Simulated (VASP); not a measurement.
The system is MgO.

```
Mg O
1.0
     0.00000    2.04383    2.04383
     2.04383    0.00000    2.04383
     2.04383    2.04383    0.00000
Mg O
1 1
Cartesian
  0.0000 0.0000 0.0000
  2.0438 2.0438 2.0438
```

Base run:

| Property | Result |
| --- | --- |
| Program | VASP 6.6.1 |
| Functional | LDA |
| Potentials or basis | VASP PAW LDA potentials, release 64 (Mg_sv, O) |
| Cutoff | 600 eV |
| k mesh | 10 × 10 × 10 |
| Occupations | gaussian, width 0.01 eV |
| Spin | no spin polarisation |

Its results: band gap on the k mesh 5.61 eV, direct; pressure 10.6 GPa.

**Question.** The run is repeated on the same cell with these changes: potentials or basis from VASP PAW LDA potentials, release 64 (Mg_sv, O) to VASP PAW LDA potentials, release 64 (Mg, O); cutoff from 600 eV to 520 eV; further incar settings from ALGO = Normal; EDIFF = 1e-06; NBANDS = 15 to ALGO = Normal; EDIFF = 1e-06; NBANDS = 11; valence electrons from 16 to 8. What comes out?

**Answer.** Band gap on the k mesh 5.59 eV, direct; pressure 8.3 GPa.

Caveats: the cutoff is under 1.25 times the usual one of these potentials, so pressure, stress and relaxed cells hold a basis-set (Pulay) error (some runs).


Refining the calculation:

A setting needs another look in one of the VASP runs behind these results (MgO, LDA, 10×10×10 mesh, Mg_sv). ENCUT = 600 eV leaves little margin over the default cutoff (ENMAX) of the Mg_sv potential. An incomplete basis shows most in the stress, where it acts as a false pressure (Pulay stress), and so also in a relaxed cell. The usual choice for stresses is about 1.3 times the largest ENMAX.

The run was repeated with this line in the INCAR, all else as before:

```
ENCUT = 650
```

|  | first run | second run |
| --- | --- | --- |
| pressure (GPa) | 10.58 | 10.16 |
| gap on the k mesh (eV) | 5.61 | 5.60 |

With the change the pressure falls by 0.42 GPa. As far as this setting goes, the second run's values are the better ones. The other settings and the input cell are as before, and weren't tested.

Both runs used VASP 6.6.1, the later one in a build with local bug fixes that don't change this comparison. The second took 8.5 s on one core of an Intel Xeon Platinum 8375C, on a shared host.

The runs were launched with `mpirun -np 1 vasp_std > vasp.out`.
